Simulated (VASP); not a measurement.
# TiO2 (P4_2/mnm) in VASP: G0W0 quasiparticle levels with PBEsol

Aim: the G0W0 quasiparticle levels of TiO2 with PBEsol.

All numbers are computed with VASP 6.6.1; they aren't measurements. Logs are shortened: lines on timing, memory, paths and dates and some standing lists are left out, and cuts for length are marked.

**1. The cell of the first run**

It takes space group P4_2/mnm (No. 136, tetragonal). Conventional cell: a = 4.592 Å, b = 4.592 Å, c = 2.957 Å, α = 90.00°, β = 90.00°, γ = 90.00°. Within 2.6 Å of Ti (site symmetry mmm) lie 6 O at 1.95 to 1.98 Å. O (site symmetry m2m) has 3 Ti at 1.95 to 1.98 Å and 1 O at 2.53 Å within 2.6 Å.

**2. G0W0 quasiparticle levels, PBEsol**

POSCAR

```
TiO2
1.0
    4.5922000000      0.0000000000      0.0000000000
    0.0000000000      4.5922000000      0.0000000000
    0.0000000000      0.0000000000      2.9574000000
Ti O
2 4
Direct
    0.0000000000      0.0000000000      0.0000000000
    0.5000000000      0.5000000000      0.5000000000
    0.3049600000      0.3049600000      0.0000000000
    0.1950400000      0.8049600000      0.5000000000
    0.6950400000      0.6950400000      0.0000000000
    0.8049600000      0.1950400000      0.5000000000
```

INCAR.step1

```
  PREC = Accurate
  ENCUT = 500
  EDIFF = 1E-8
  ISMEAR = 0
  SIGMA = 0.01
  LREAL = False
  LASPH = True
  NELM = 60
  ALGO = Normal
  LWAVE = True
  LCHARG = False
  GGA = PS
```

INCAR.step2

```
  PREC = Accurate
  ENCUT = 500
  EDIFF = 1E-8
  ISMEAR = 0
  SIGMA = 0.01
  LREAL = False
  LASPH = True
  NELM = 1
  ALGO = Exact
  LWAVE = True
  LCHARG = False
  GGA = PS
  NBANDS = 104
  LOPTICS = True
  ISTART = 1
```

INCAR.step3

```
  PREC = Accurate
  ENCUT = 500
  EDIFF = 1E-8
  ISMEAR = 0
  SIGMA = 0.01
  LREAL = False
  LASPH = True
  ALGO = EVGW0
  LWAVE = False
  LCHARG = False
  GGA = PS
  NELMGW = 1
  NBANDS = 104
  ENCUTGW = 80.0
  NOMEGA = 48
  PRECFOCK = Fast
  ISTART = 1
  NBANDSGW = 32
```

KPOINTS

```
Automatic mesh
0
Gamma
  3 3 5
```

Potentials or basis: VASP PAW PBE potentials, release 64 (Ti_sv_GW, O_GW).

Started as:

```bash
> cat potpaw_PBE.64/Ti_sv_GW/POTCAR potpaw_PBE.64/O_GW/POTCAR > POTCAR
> cp INCAR.step1 INCAR
> mpirun -np 1 vasp_std > vasp.out
> cp INCAR.step2 INCAR
> mpirun -np 1 vasp_std > vasp.out
> cp INCAR.step3 INCAR
> mpirun -np 1 vasp_std > vasp.out
```

OUTCAR:

```text
PREC = Accurate
   ENCUT = 500
   EDIFF = 1E-8
   ISMEAR = 0
   LREAL = False
   LASPH = True
   GGA = PS
   NELMGW = 1
   ENCUTGW = 80.0
   PRECFOCK = Fast
   ISTART = 1

 ion  position               nearest neighbor table
   1  0.000  0.000  0.000-   4 1.95   6 1.95   4 1.95   6 1.95   5 1.98   3 1.98
   2  0.500  0.500  0.500-   3 1.95   5 1.95   3 1.95   5 1.95   4 1.98   6 1.98
   3  0.305  0.305  0.000-   2 1.95   2 1.95   1 1.98
   4  0.195  0.805  0.500-   1 1.95   1 1.95   2 1.98
   5  0.695  0.695  0.000-   2 1.95   2 1.95   1 1.98
   6  0.805  0.195  0.500-   1 1.95   1 1.95   2 1.98

  LATTYP: Found a simple tetragonal cell.
 ALAT       =     4.5922000000
 C/A-ratio  =     0.6440050520

  Lattice vectors:

 A1 = (   4.5922000000,   0.0000000000,   0.0000000000)
 A2 = (   0.0000000000,   4.5922000000,   0.0000000000)
 A3 = (   0.0000000000,   0.0000000000,   2.9574000000)

Analysis of symmetry for initial positions (statically):
=====================================================================
 Subroutine PRICEL returns:
 Original cell was already a primitive cell.

 Routine SETGRP: Setting up the symmetry group for a
 simple tetragonal supercell.

 Subroutine GETGRP returns: Found 16 space group operations
 (whereof  8 operations were pure point group operations)
 out of a pool of 16 trial point group operations.

The static configuration has the point symmetry D_2h.
 The point group associated with its full space group is D_4h.

Analysis of symmetry for dynamics (positions and initial velocities):
=====================================================================
 Subroutine PRICEL returns:
 Original cell was already a primitive cell.

 Routine SETGRP: Setting up the symmetry group for a
 simple tetragonal supercell.

 Subroutine GETGRP returns: Found 16 space group operations
 (whereof  8 operations were pure point group operations)
 out of a pool of 16 trial point group operations.

The dynamic configuration has the point symmetry D_2h.
 The point group associated with its full space group is D_4h.

 Subroutine INISYM returns: Found 16 space group operations
 (whereof  8 operations are pure point group operations),
 and found     1 'primitive' translations

----------------------------------------------------------------------------------------

                                     Primitive cell

  volume of cell :      62.3665

  direct lattice vectors                    reciprocal lattice vectors
     4.592200000  0.000000000  0.000000000     0.217760550  0.000000000  0.000000000
     0.000000000  4.592200000  0.000000000     0.000000000  0.217760550  0.000000000
     0.000000000  0.000000000  2.957400000     0.000000000  0.000000000  0.338134848

  length of vectors
     4.592200000  4.592200000  2.957400000     0.217760550  0.217760550  0.338134848

  position of ions in fractional coordinates (direct lattice)
     0.000000000  0.000000000  0.000000000
     0.500000000  0.500000000  0.500000000
     0.304960000  0.304960000  0.000000000
     0.195040000  0.804960000  0.500000000
     0.695040000  0.695040000  0.000000000
     0.804960000  0.195040000  0.500000000

  ion indices of the primitive-cell ions
   primitive index   ion index
                 1           1
                 2           2
                 3           3
                 4           4
                 5           5
                 6           6

----------------------------------------------------------------------------------------

 KPOINTS: Automatic mesh

Automatic generation of k-mesh.
 Grid dimensions read from file:
 generate k-points for:    3    3    5

 Generating k-lattice:

  Cartesian coordinates                     Fractional coordinates (reciprocal lattice)
     0.072586850  0.000000000  0.000000000     0.333333333  0.000000000  0.000000000
     0.000000000  0.072586850  0.000000000     0.000000000  0.333333333  0.000000000
     0.000000000  0.000000000  0.067626970     0.000000000  0.000000000  0.200000000

  Length of vectors
     0.072586850  0.072586850  0.067626970

  Shift w.r.t. Gamma in fractional coordinates (k-lattice)
     0.000000000  0.000000000  0.000000000

 Subroutine IBZKPT returns following result:
 ===========================================

 Found      9 irreducible k-points:

 Following reciprocal coordinates:
            Coordinates               Weight
  0.000000  0.000000  0.000000      1.000000
  0.333333  0.000000  0.000000      4.000000
  0.333333  0.333333  0.000000      4.000000
  0.000000  0.000000  0.200000      2.000000
  0.333333  0.000000  0.200000      8.000000
  0.333333  0.333333  0.200000      8.000000
  0.000000  0.000000  0.400000      2.000000
  0.333333  0.000000  0.400000      8.000000
  0.333333  0.333333  0.400000      8.000000
   k-points           NKPTS =      9   k-points in BZ     NKDIM =     45   number of bands    NBANDS=    104
   number of dos      NEDOS =    301   number of ions     NIONS =      6
   total plane-waves  NPLWV =  31104
   dimension x,y,z NGX =    36 NGY =   36 NGZ =   24
   dimension x,y,z NGXF=    72 NGYF=   72 NGZF=   48
   ions per type =               2   4
   NGX,Y,Z   is equivalent  to a cutoff of  13.03, 13.03, 13.49 a.u.
   NGXF,Y,Z  is equivalent  to a cutoff of  26.07, 26.07, 26.98 a.u.
 SYSTEM =  unknown system
   PREC   = accura    normal or accurate (medium, high low for compatibility)
   ISTART =      1    job   : 0-new  1-cont  2-samecut
   ICHARG =      0    charge: 1-file 2-atom 10-const
   ISPIN  =      1    spin polarized calculation?
   LNONCOLLINEAR =      F non collinear calculations
   LSORBIT =      F    spin-orbit coupling
   LASPH  =      T    aspherical Exc in radial PAW
   ENCUT  =  500.0 eV  36.75 Ry    6.06 a.u.   8.37  8.37  5.39*2*pi/ulx,y,z
   NELM   =     60;   NELMIN=  2; NELMDL=  0     # of ELM steps
   EDIFF  = 0.1E-07   stopping-criterion for ELM
   LREAL  =      F    real-space projection
   EDIFFG = 0.1E-06   stopping-criterion for IOM
   NSW    =      0    number of steps for IOM
   IBRION =     -1    ionic relax: 0-MD 1-quasi-New 2-CG
   NFREE  =      0    steps in history (QN), initial steepest desc. (CG)
   ISIF   =      0    stress and relaxation
   ISYM   =      3    0-nonsym 1-usesym 2-fastsym
   POTIM  = 0.5000    time-step for ionic-motion
   TEBEG  =    0.0;   TEEND  =   0.0 temperature during run
   PSTRESS=    0.0 pullay stress
   NELECT =      48.0000    total number of electrons
   NUPDOWN=      -1.0000    fix difference up-down
   EMIN   =  10.00;   EMAX   =-10.00  energy-range for DOS
   EFERMI =   0.00;   METHOD = LEGACY
   ISMEAR =     0;   SIGMA  =   0.01  broadening in eV -4-tet -1-fermi 0-gaus
   EFERMI_NEDOS =   21; number of points for ismear=-14 and -15
   IALGO  =     38    algorithm
   IMIX   =      4    mixing-type and parameters
     AMIX     =   0.40;   BMIX     =  1.00
     AMIX_MAG =   1.60;   BMIX_MAG =  1.00
  volume/ion in A,a.u.               =      10.39        70.15
  Fermi-wavevector in a.u.,A,eV,Ry     =   1.500277  2.835112 30.624403  2.250830
  Thomas-Fermi vector in A             =   2.611798
   LORBIT       =      0    0 simple, 1 ext, 2 COOP (PROOUT), +10 PAW based schemes
   GGA     = PS    functional components
   LHFCALC =     T    Hartree Fock is set to
   PRECFOCK=fast      Normal, Fast or Accurate (Low or Medium for compatibility)
   ENCUT4O =  -1.0   cutoff for four orbital integrals eV
   NKREDX  =     1    reduce k-point grid by
   NKREDY  =     1    reduce k-point grid by
   NKREDZ  =     1    reduce k-point grid by
   AEXX    =    1.0000 exact exchange contribution
   HFSCREEN=    0.0000 screening length (either q_TF or 0.3 A-1)
   HFSCREENC=   0.0000 screening length for correlation (either q_TF or 0.3 A-1)
   ENCUTFOCK=  -1.0 apply spherical cutoff to Coloumb kernel
   IVDW    =     0    specifies the selected vdW correction
   LEPSILON=     F    determine dielectric tensor
   LRPA    =     F    only Hartree local field effects (RPA)
   LRPAFORCE           =     F    calculate RPA forces
   ENCUTGW             =  80.0    cutoff for response function in eV
   ENCUTGWSOFT         =  64.0    soft cutoff for Coulomb kernel in GW response function in eV
   ENCUTLF             =  -1.0    cutoff for local field effects
   NELMGW              =     1    number of iterations in solving QP/BSE equation
   NELMHF              =     1    number of iterations in the inner HF iteration
   NKREDLFX            =     1    NKREDLFY  =   1   NKREDLFZ  =   1
 non-spin polarized calculation
 Gauss-broadening in eV      SIGMA  =   0.01
  energy-cutoff  :      500.00
  volume of cell :       62.37
 maximum number of plane-waves:      1595
 NGX is ok and might be reduce to    36
  NGX = 18; NGY = 18; NGZ = 12
   NGX = 17   NGY = 17   NGZ = 11
 maximum number of plane-waves:       116
 NGX is ok and might be reduce to    14

 QP shifts <psi_nk| G(iteration)W_0 |psi_nk>: iteration 1
 for sc-GW calculations column KS-energies equals QP-energies in previous step
 and V_xc(KS)=  KS-energies - (<T + V_ion + V_H > + <T+V_H+V_ion>^1  + <V_x>^1)

 k-point   1 :       0.0000    0.0000    0.0000
  band No.  KS-energies  QP-energies   sigma(KS)   V_xc(KS)     V^pw_x(r,r')   Z            occupation Imag(sigma)

      1     -51.8824     -54.2270     -28.5997     -24.6939     -41.6255       0.6003       2.0000       1.6662
      2     -51.8644     -54.2054     -28.5866     -24.7125     -41.6323       0.6043       2.0000       1.6549
      3     -28.3166     -29.2739     -25.3026     -23.8276     -34.5221       0.6490       2.0000       1.1965
      4     -28.3166     -29.2739     -25.3026     -23.8276     -34.5221       0.6490       2.0000       1.1965
      5     -28.1459     -29.1296     -25.5109     -24.0219     -34.5610       0.6606       2.0000       1.0999
      6     -28.1459     -29.1296     -25.5109     -24.0219     -34.5610       0.6606       2.0000       1.0999
[... 24 lines left out ...]
     31       9.3333      11.2590     -19.0345     -21.8481     -12.2995       0.6844       0.0000      -0.7249
     32      11.4112      13.4517     -20.0312     -22.9341     -14.3189       0.7029       0.0000      -0.6319

 k-point   2 :       0.3333    0.0000    0.0000
  band No.  KS-energies  QP-energies   sigma(KS)   V_xc(KS)     V^pw_x(r,r')   Z            occupation Imag(sigma)

      1     -51.8778     -54.2213     -28.5964     -24.6987     -41.6273       0.6012       2.0000       1.6630
      2     -51.8690     -54.2120     -28.5899     -24.7081     -41.6308       0.6036       2.0000       1.6575
      3     -28.2838     -29.2474     -25.3494     -23.8683     -34.5254       0.6506       2.0000       1.1739
      4     -28.2813     -29.2468     -25.3553     -23.8741     -34.5306       0.6519       2.0000       1.1720
      5     -28.1849     -29.1550     -25.4518     -23.9672     -34.5449       0.6535       2.0000       1.1274
      6     -28.1826     -29.1535     -25.4578     -23.9734     -34.5506       0.6540       2.0000       1.1256
[... 24 lines left out ...]
     31      10.0064      12.0172     -19.5271     -22.3500     -13.9927       0.7123       0.0000      -0.4888
     32      11.1252      13.1253     -19.7531     -22.5778     -14.2839       0.7080       0.0000      -0.5523

 k-point   3 :       0.3333    0.3333    0.0000
  band No.  KS-energies  QP-energies   sigma(KS)   V_xc(KS)     V^pw_x(r,r')   Z            occupation Imag(sigma)

      1     -51.8756     -54.2197     -28.5948     -24.7011     -41.6282       0.6020       2.0000       1.6614
      2     -51.8712     -54.2133     -28.5916     -24.7058     -41.6300       0.6027       2.0000       1.6586
      3     -28.3268     -29.2900     -25.2940     -23.8098     -34.5209       0.6490       2.0000       1.2077
      4     -28.2906     -29.2587     -25.3453     -23.8560     -34.5285       0.6500       2.0000       1.1831
      5     -28.1777     -29.1443     -25.4581     -23.9812     -34.5422       0.6545       2.0000       1.1176
      6     -28.1396     -29.1187     -25.5117     -24.0311     -34.5520       0.6613       2.0000       1.0911
[... 24 lines left out ...]
     31      10.2403      12.1943     -19.0524     -21.8006     -13.1828       0.7110       0.0000      -0.5424
     32      11.1031      13.0884     -19.5825     -22.4005     -13.5450       0.7045       0.0000      -0.6435

 k-point   4 :       0.0000    0.0000    0.2000
  band No.  KS-energies  QP-energies   sigma(KS)   V_xc(KS)     V^pw_x(r,r')   Z            occupation Imag(sigma)
[... 139 lines left out ...]
     31      10.1778      12.1587     -19.3242     -22.1376     -13.2945       0.7041       0.0000      -0.5800
     32      10.5453      12.4995     -18.8888     -21.6199     -13.1402       0.7155       0.0000      -0.5276

 k-point   8 :       0.3333    0.0000    0.4000
  band No.  KS-energies  QP-energies   sigma(KS)   V_xc(KS)     V^pw_x(r,r')   Z            occupation Imag(sigma)

      1     -51.8368     -54.2025     -28.6149     -24.7337     -41.6453       0.6095       2.0000       1.6490
      2     -51.8339     -54.2131     -28.6129     -24.7365     -41.6464       0.6138       2.0000       1.6475
      3     -28.5259     -29.5476     -25.2804     -23.7240     -34.5160       0.6564       2.0000       1.3158
      4     -28.5213     -29.5447     -25.2807     -23.7284     -34.5136       0.6592       2.0000       1.3111
      5     -28.1765     -29.1570     -25.4765     -23.9828     -34.5560       0.6564       2.0000       1.1231
      6     -28.1723     -29.1543     -25.4837     -23.9896     -34.5553       0.6572       2.0000       1.1203
[... 24 lines left out ...]
     31       9.7487      11.8005     -19.2030     -22.0693     -13.4713       0.7159       0.0000      -0.4620
     32       9.8824      11.9323     -19.5306     -22.4265     -13.6412       0.7079       0.0000      -0.5148

 k-point   9 :       0.3333    0.3333    0.4000
  band No.  KS-energies  QP-energies   sigma(KS)   V_xc(KS)     V^pw_x(r,r')   Z            occupation Imag(sigma)

      1     -51.8353     -54.2108     -28.6140     -24.7351     -41.6459       0.6124       2.0000       1.6481
      2     -51.8353     -54.2108     -28.6140     -24.7351     -41.6459       0.6124       2.0000       1.6481
      3     -28.5223     -29.5447     -25.2829     -23.7290     -34.5162       0.6579       2.0000       1.3126
      4     -28.5150     -29.5478     -25.3005     -23.7395     -34.5181       0.6616       2.0000       1.3097
      5     -28.1959     -29.1691     -25.4444     -23.9550     -34.5493       0.6535       2.0000       1.1362
      6     -28.1776     -29.1592     -25.4775     -23.9806     -34.5550       0.6558       2.0000       1.1251
[... 24 lines left out ...]
     31       9.8257      11.8817     -19.4195     -22.3041     -13.6834       0.7128       0.0000      -0.4770
     32      10.7178      12.7123     -19.6126     -22.4379     -13.7123       0.7059       0.0000      -0.5963
```

Run time: 5.8 min. Hardware: 1 thread of Intel Xeon 6975P-C (Granite Rapids), shared host; peak memory 0.69 GiB.

Results:

```yaml
Quasiparticle_gap: 3.72 eV
Least_direct_quasiparticle_gap: 3.72 eV
Band_gap_of_the_starting_levels_on_the_mesh: 1.85 eV
Least_direct_gap_of_the_starting_levels_on_the_mesh: 1.85 eV
```

Caveat: the k points lie up to 0.46 Å⁻¹ apart; screening cutoff and mesh are small and nothing is extrapolated, so the quasiparticle values aren't converged.

Checking the settings:

There is a warning in the output of the VASP run above:

```
Automatic setting of frequency mesh for GW failed. Frequency mesh
properly not suitable for determining QP energies. Consider
increasing number of kpoints.
```

The frequency grid, with NOMEGA = 48 and OMEGAMAX left to VASP, is too coarse for a Kohn–Sham gap of 1.85 eV. The warning speaks of k-points, but it appears when OMEGAMAX/NOMEGA is more than about half the Kohn–Sham gap, and a denser frequency grid ends it on the same k mesh.

The run was repeated with these lines in the INCAR, all else as before:

```
NOMEGA = 96
OMEGAMAX = 30
```

The warning no longer appears. A third run, with NOMEGA = 192, tests whether that is enough.

|  | first run | second run | third run |
| --- | --- | --- | --- |
| quasiparticle gap (eV) | 3.72 | 3.50 | 3.48 |

The coarse grid made the gap 0.22 eV wider than the second run's. Refining further moves it by only 0.02 eV, so about 3.48 eV is the value to keep from these settings. The k mesh, the bands and the response cutoff are unchanged, so this says nothing about their convergence.

All runs used VASP 6.6.1, the later ones in a build with local bug fixes that don't change this comparison. The second took 282 s on one core of an Intel Xeon 6975P-C, on a shared host.
